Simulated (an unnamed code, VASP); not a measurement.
# AlN: VASP beside the unnamed code

Aim: how closely do two programs agree when they are given the same cell, functional and k mesh?

Program: the unnamed code. Level of theory: plane waves, with VASP 6.6.1 beside it; G0W0 gap at PBE. Results are calculated unless marked as measured.

In doubt: GW ran without a cut-off Coulomb interaction for the vacuum, so the values of those runs are not to be relied on.

## (1) Starting point

The cell holds 2 atoms: 1 Al and 1 N. Cell: a = 2.919 Å, b = 2.919 Å, c = 20.000 Å, α = 90.0°, β = 90.0°, γ = 120.0°. Vacuum lies along c.

Structure file:

```cif
data_structure
_symmetry_space_group_name_H-M 'P 1'
_symmetry_Int_Tables_number 1
_cell_length_a 2.9193
_cell_length_b 2.9193
_cell_length_c 20.0000
_cell_angle_alpha 90.000
_cell_angle_beta 90.000
_cell_angle_gamma 120.000
_cell_volume 147.61
loop_
_atom_site_label
_atom_site_type_symbol
_atom_site_fract_x
_atom_site_fract_y
_atom_site_fract_z
_atom_site_occupancy
Al1 Al 0.33333 0.66667 0.50001 1
N2 N 0.66667 0.33333 0.49999 1
```

## (2) VASP: G0W0 gap, PBE

Quasiparticle shifts depend on high empty states and on the cores, so they are the hardest test of two PAW sets.

Lines of VASP's logs that name or quote its potential files are left out.

INCAR reads:

```
SYSTEM = AlN
PREC = Accurate
ENCUT = 450
ISMEAR = 0
SIGMA = 0.01
LREAL = .FALSE.
GGA = PE
NBANDS = 288
ALGO = EVGW0
NELMGW = 1
ENCUTGW = 90
NOMEGA = 48
PRECFOCK = Fast
NBANDSGW = 16
LWAVE = .FALSE.
LCHARG = .FALSE.
```

POSCAR reads:

```
AlN
1.0
    2.9192576153      0.0000000000      0.0000000000
   -1.4596288076      2.5281512550      0.0000000000
    0.0000000000      0.0000000000     20.0000000000
Al N
1 1
Direct
    0.3333333333      0.6666666667      0.5000124800
    0.6666666667      0.3333333333      0.4999875200
```

KPOINTS reads:

```
Automatic mesh
0
Gamma
9 9 1
0 0 0
```

The projector-augmented-wave data sets are Al_GW and N_GW (PBE family, release 64).

Run with:

```sh
> mpirun -np 8 vasp_std
```

Numbers of over 12 decimals in the logs are rounded to 6 here.

The log of the run:

```text
[banner, memory and clock lines left out]
running    8 mpi-ranks, on    1 nodes
 distrk:  each k-point on    8 cores,    1 groups
 distr:  one band on    1 cores,    8 groups

 POSCAR found type information on POSCAR AlN
 POSCAR found :  2 types and       2 ions
|                                                                             |
|           W    W    AA    RRRRR   N    N  II  N    N   GGGG   !!!           |
|           W    W   A  A   R    R  NN   N  II  NN   N  G    G  !!!           |
|           W    W  A    A  R    R  N N  N  II  N N  N  G       !!!           |
|           W WW W  AAAAAA  RRRRR   N  N N  II  N  N N  G  GGG   !            |
|           WW  WW  A    A  R   R   N   NN  II  N   NN  G    G                |
|           W    W  A    A  R    R  N    N  II  N    N   GGGG   !!!           |
|                                                                             |
|     For optimal performance we recommend to set                             |
|       NCORE = 2 up to number-of-cores-per-socket                            |
|     NCORE specifies how many cores store one orbital (NPAR=cpu/NCORE).      |
|     This setting can greatly improve the performance of VASP for DFT.       |
|     The default, NCORE=1 might be grossly inefficient on modern             |
|     multi-core architectures or massively parallel machines. Do your [...]  |
|     Unfortunately you need to use the default for GW and RPA                |
|     calculations (for HF NCORE is supported but not extensively tested      |
|     yet).                                                                   |
|                                                                             |

|                                                                             |
|           W    W    AA    RRRRR   N    N  II  N    N   GGGG   !!!           |
|           W    W   A  A   R    R  NN   N  II  NN   N  G    G  !!!           |
|           W    W  A    A  R    R  N N  N  II  N N  N  G       !!!           |
|           W WW W  AAAAAA  RRRRR   N  N N  II  N  N N  G  GGG   !            |
|           WW  WW  A    A  R   R   N   NN  II  N   NN  G    G                |
|           W    W  A    A  R    R  N    N  II  N    N   GGGG   !!!           |
|                                                                             |
|     The default for ENCUTGWSOFT is different in this version of VASP.       |
|     please manually set ENCUTGWSOFT =90 in the INCAR file.                  |
|                                                                             |

 LDA part: xc-table for (Slater+PW92), standard interpolation
 found WAVECAR, reading the header
 POSCAR, INCAR and KPOINTS ok, starting setup
 FFT: planning ... GRIDC
 FFT: planning ... GRID_SOFT
 FFT: planning ... GRID
 reading WAVECAR
 the WAVECAR file was read successfully
 initial charge from wavefunction

 The Fermi energy was updated, please check that it is located mid-gap
 values below the HOMO (VB) or above the LUMO (CB) will cause erroneous energies
 E-fermi :  -2.2841

 calculate exact exchange contribution
 the WAVEDER file was read successfully
energies w=
    0.000    0.000    1.321    0.000    2.636    0.000    3.942    0.000
    5.234    0.000    6.508    0.000    7.763    0.000    8.996    0.000
   10.207    0.000   11.397    0.000   12.566    0.000   13.715    0.000
   14.848    0.000   15.966    0.000   17.074    0.000   18.173    0.000
   19.269    0.000   20.364    0.000   21.464    0.000   22.572    0.000
   23.694    0.000   24.835    0.000   26.001    0.000   27.198    0.000
   28.434    0.000   29.717    0.000   31.056    0.000   32.462    0.000
   33.947    0.000   35.526    0.000   37.217    0.000   39.040    0.000
   41.022    0.000   43.193    0.000   45.592    0.000   48.270    0.000
   51.288    0.000   54.730    0.000   58.705    0.000   63.359    0.000
   68.899    0.000   75.615    0.000   83.939    0.000   94.536    0.000
  108.480    0.000  127.643    0.000  155.582    0.000  200.000    0.000
 responsefunction array rank=     296
 LDA part: xc-table for (Slater+PW92), standard interpolation

 allocating   6 responsefunctions rank=   296
 shmem allocating  48 responsefunctions rank=   296
 response function shared by NCSHMEM nodes    1
 Doing            6  frequencies on each core in blocks of           48
NQ=   1    0.0000    0.0000    0.0000,
|.........|.........|.........|.........|.........|.........|.........|.........
 performed        294000 updates of chi_q(r,r)
 total number of BLAS operations        188.77 Gflops
NQ=   2    0.1111    0.0000    0.0000,
|.........|.........|.........|.........|.........|.........|.........|.........
 performed        975000 updates of chi_q(r,r)
 total number of BLAS operations        653.76 Gflops
NQ=   3    0.2222    0.0000    0.0000,
|.........|.........|.........|.........|.........|.........|.........|.........
 performed       1656000 updates of chi_q(r,r)
 total number of BLAS operations       1112.41 Gflops
NQ=   4    0.3333    0.0000    0.0000,
|.........|.........|.........|.........|.........|.........|.........|.........
 performed       2337000 updates of chi_q(r,r)
 total number of BLAS operations       1571.05 Gflops
NQ=   5    0.4444    0.0000    0.0000,
|.........|.........|.........|.........|.........|.........|.........|.........
 performed       3018000 updates of chi_q(r,r)
 total number of BLAS operations       2042.44 Gflops
NQ=   6    0.1111    0.1111    0.0000,
|.........|.........|.........|.........|.........|.........|.........|.........
 performed       3782000 updates of chi_q(r,r)
 total number of BLAS operations       2560.44 Gflops
NQ=   7    0.2222    0.1111    0.0000,
|.........|.........|.........|.........|.........|.........|.........|.........
 performed       4712000 updates of chi_q(r,r)
 total number of BLAS operations       3177.89 Gflops
NQ=   8    0.3333    0.1111    0.0000,
|.........|.........|.........|.........|.........|.........|.........|.........
 performed       5642000 updates of chi_q(r,r)
 total number of BLAS operations       3795.35 Gflops
NQ=   9    0.4444    0.1111    0.0000,
|.........|.........|.........|.........|.........|.........|.........|.........
 performed       6406000 updates of chi_q(r,r)
 total number of BLAS operations       4288.73 Gflops
NQ=  10    0.2222    0.2222    0.0000,
|.........|.........|.........|.........|.........|.........|.........|.........
 performed       7170000 updates of chi_q(r,r)
 total number of BLAS operations       4761.49 Gflops
NQ=  11    0.3333    0.2222    0.0000,
|.........|.........|.........|.........|.........|.........|.........|.........
 performed       8100000 updates of chi_q(r,r)
 total number of BLAS operations       5328.56 Gflops
NQ=  12    0.3333    0.3333    0.0000,
|.........|.........|.........|.........|.........|.........|.........|.........
 performed       8496000 updates of chi_q(r,r)
 total number of BLAS operations       5569.88 Gflops
 resolving degeneracies of screened two electron integrals

 calculate QP shifts <psi_nk| G(iteration)W_0 |psi_nk>: iteration 1
 entering main loop
```

OUTCAR, selected parts (step 2):

```text
ion  position               nearest neighbor table
   1  0.333  0.667  0.500-   2 1.69   2 1.69   2 1.69
   2  0.667  0.333  0.500-   1 1.69   1 1.69   1 1.69

  LATTYP: Found a hexagonal cell.
 ALAT       =     2.9192576153
 C/A-ratio  =     6.8510568903

 Subroutine GETGRP returns: Found  6 space group operations
 (whereof  6 operations were pure point group operations)

The static configuration has the point symmetry C_3v.

 Found     12 irreducible k-points:

   k-points           NKPTS =     12   k-points in BZ     NKDIM =     81   number of bands    NBANDS=    288

   dimension x,y,z NGX =    20 NGY =   20 NGZ =  140
   dimension x,y,z NGXF=    40 NGYF=   40 NGZF=  280

   ENCUT  =  450.0 eV  33.07 Ry    5.75 a.u.   5.05  5.05 34.59*2*pi/ulx,y,z

   NELECT =       8.0000    total number of electrons

  energy-cutoff  :      450.00
  volume of cell :      147.61
      direct lattice vectors                 reciprocal lattice vectors
     2.919257615  0.000000000  0.000000000     0.342552845  0.197772977  0.000000000
    -1.459628808  2.528151255  0.000000000     0.000000000  0.395545954  0.000000000
     0.000000000  0.000000000 20.000000000     0.000000000  0.000000000  0.050000000

 k-points in reciprocal lattice and weights: Automatic mesh
   0.00000000  0.00000000  0.00000000       0.012
   0.11111111  0.00000000  0.00000000       0.074
   0.22222222  0.00000000  0.00000000       0.074
   0.33333333  0.00000000  0.00000000       0.074
   0.44444444  0.00000000  0.00000000       0.074
   0.11111111  0.11111111  0.00000000       0.074
   0.22222222  0.11111111  0.00000000       0.148
   0.33333333  0.11111111  0.00000000       0.148
   0.44444444  0.11111111  0.00000000       0.074
   0.22222222  0.22222222  0.00000000       0.074
   0.33333333  0.22222222  0.00000000       0.148
   0.33333333  0.33333333  0.00000000       0.025

 E-fermi :  -2.2841

 QP shifts <psi_nk| G(iteration)W_0 |psi_nk>: iteration 1
 for sc-GW calculations column KS-energies equals QP-energies in previous step
 and V_xc(KS)=  KS-energies - (<T + V_ion + V_H > + <T+V_H+V_ion>^1  + <V_x>^1)
 k-point   1 :       0.0000    0.0000    0.0000
  band No.  KS-energies  QP-energies   sigma(KS)   V_xc(KS)     V^pw_x(r,r')   Z            occupation Imag(sigma)
      1     -18.1883     -20.3387     -18.6758     -15.6841     -25.7346       0.7188       2.0000       1.3545
      2      -6.6382      -8.6778     -14.5592     -11.9195     -16.8113       0.7727       2.0000       0.2551
      3      -4.3788      -5.8257     -19.1183     -17.2769     -21.9207       0.7858       2.0000       0.1734
      4      -4.3788      -5.8257     -19.1183     -17.2769     -21.9207       0.7858       2.0000       0.1734
      5      -0.6065       0.3808      -4.4552      -5.5823      -2.6181       0.8759       0.0000      -0.0992
      6       1.0039       1.5473      -2.2076      -2.7997      -1.2539       0.9179       0.0000      -0.0711
      7       1.4323       1.3560      -0.5469      -0.4678      -0.1734       0.9659       0.0000      -0.0297
      8       2.3425       2.5490      -1.5107      -1.7303      -0.8491       0.9407       0.0000      -0.0536
    ...

 k-point   2 :       0.1111    0.0000    0.0000
  band No.  KS-energies  QP-energies   sigma(KS)   V_xc(KS)     V^pw_x(r,r')   Z            occupation Imag(sigma)
      1     -18.0214     -20.1767     -18.7497     -15.7677     -25.7771       0.7228       2.0000       1.3324
      2      -6.4422      -8.4635     -14.6708     -12.0663     -16.8868       0.7761       2.0000       0.2456
      3      -5.0368      -6.5767     -18.5610     -16.5882     -21.3652       0.7806       2.0000       0.1892
      4      -4.4747      -5.9431     -19.0506     -17.1787     -21.8612       0.7844       2.0000       0.1756
      5      -0.2200       0.7714      -4.4710      -5.6065      -2.6889       0.8731       0.0000      -0.1003
      6       1.2510       1.8379      -2.3952      -3.0391      -1.3881       0.9114       0.0000      -0.0754
      7       1.7295       1.6524      -0.5479      -0.4681      -0.1779       0.9658       0.0000      -0.0298
      8       2.5952       2.8113      -1.5787      -1.8089      -0.8980       0.9386       0.0000      -0.0553
    ...

 k-point   3 :       0.2222    0.0000    0.0000
  band No.  KS-energies  QP-energies   sigma(KS)   V_xc(KS)     V^pw_x(r,r')   Z            occupation Imag(sigma)
      1     -17.5578     -19.7150     -18.9797     -16.0256     -25.9247       0.7303       2.0000       1.2711
      2      -6.4510      -8.1675     -17.7891     -15.5580     -20.7772       0.7694       2.0000       0.2416
      3      -5.8856      -7.8327     -15.0384     -12.5417     -17.1623       0.7799       2.0000       0.2209
      4      -4.7047      -6.2226     -18.9000     -16.9577     -21.7325       0.7815       2.0000       0.1810
      5       0.7152       1.7329      -4.3491      -5.5184      -2.5169       0.8704       0.0000      -0.1102
      6       1.9181       2.7032      -3.2869      -4.1651      -2.0233       0.8940       0.0000      -0.0943
      7       2.6056       2.5302      -0.5470      -0.4689      -0.1734       0.9657       0.0000      -0.0308
      8       3.3053       3.5559      -1.7979      -2.0661      -1.0369       0.9346       0.0000      -0.0608
    ...

 k-point   4 :       0.3333    0.0000    0.0000
  band No.  KS-energies  QP-energies   sigma(KS)   V_xc(KS)     V^pw_x(r,r')   Z            occupation Imag(sigma)
      1     -16.9319     -19.0570     -19.3636     -16.4520     -26.2157       0.7299       2.0000       1.1896
      2      -7.9073      -9.7605     -17.0838     -14.6316     -20.3318       0.7558       2.0000       0.3169
      3      -5.0966      -6.9156     -15.7462     -13.4240     -17.7796       0.7833       2.0000       0.1916
      4      -4.9458      -6.5148     -18.7543     -16.7449     -21.6125       0.7808       2.0000       0.1865
      5       2.0163       3.1216      -4.5830      -5.8653      -2.5119       0.8621       0.0000      -0.1308
      6       2.4552       3.6927      -5.5945      -7.0498      -3.5253       0.8504       0.0000      -0.1345
      7       4.0337       3.9962      -0.6497      -0.6107      -0.2188       0.9624       0.0000      -0.0346
      8       4.3176       4.5589      -1.4406      -1.6981      -0.6087       0.9369       0.0000      -0.0620
    ...

[... 4 further parts left out ...]
```

## Correction: the frequency grid was too coarse

One setting of VASP's run of step 2 needs a second look, although the log doesn't warn of it: the frequency grid. NOMEGA = 48 has to cover frequencies up to 200 eV, and near 10 eV its points are 1.21 eV apart. Unless CSHIFT is set, fewer frequencies also mean a wider broadening of the response, and a wide broadening shifts the quasiparticle levels.

The rerun takes more frequencies, sets the end of the grid's dense part (OMEGAMAX), and fixes CSHIFT so that grid and broadening can be tested one at a time. After a fresh ground state and empty bands, the GW step runs with these changes:

```diff
-NOMEGA = 48
+NOMEGA = 384
+MAXMEM = 1400
+OMEGAMAX = 30
+CSHIFT = 0.2
```

MAXMEM only caps each rank's memory. All runs of the test:

| run | NOMEGA | OMEGAMAX (eV) | CSHIFT (eV) | spacing near 10 eV (eV) | gap (eV) |
| --- | --- | --- | --- | --- | --- |
| first run | 48 | default | default | 1.21 | 5.939 |
| the same again | 48 | default | default | 1.21 | 5.939 |
| test | 192 | 30 | 0.4 | 0.30 | 5.910 |
| test | 192 | 30 | 0.2 | 0.30 | 5.906 |
| rerun | 384 | 30 | 0.2 | 0.15 | 5.905 |

Doubling the grid from 192 to 384 points moves the gap by 1 meV. Halving the broadening from 0.4 to 0.2 eV moves it by 4 meV. The rerun is thus converged in the frequency integration to about 0.02 eV. The first run was on 8 MPI ranks of Intel Xeon Platinum 8259CL at 2.50GHz (Skylake/Cascade Lake), shared host. The new runs used another build of VASP 6.6.1, on 8 MPI ranks of AMD EPYC (Zen 3) in a virtual machine, shared host.

The quasiparticle gap on this mesh is 5.91 eV, not 5.94 eV: the first grid put it 0.03 eV too high. The smallest direct gap goes from 6.21 to 6.17 eV. Anything else that rests on VASP's first quasiparticle levels still carries the first grid's error. Convergence in the bands, the response cutoff and the k mesh is a separate matter, which this test doesn't settle.

(Part 1 of 2 ends here.)

[Lines on the potential files, build, host, timing and source positions are cut from VASP's logs without a mark.]

[Logs are printed without paths, hosts, clocks, repeated set-up lines and the standing remarks that a program may print on its own settings, such as how far it seeks lower states.]

[Hosts, paths, dates, database ids (printed as entryN), source tags and the programs' standing remarks are cut or masked in the printed files.]
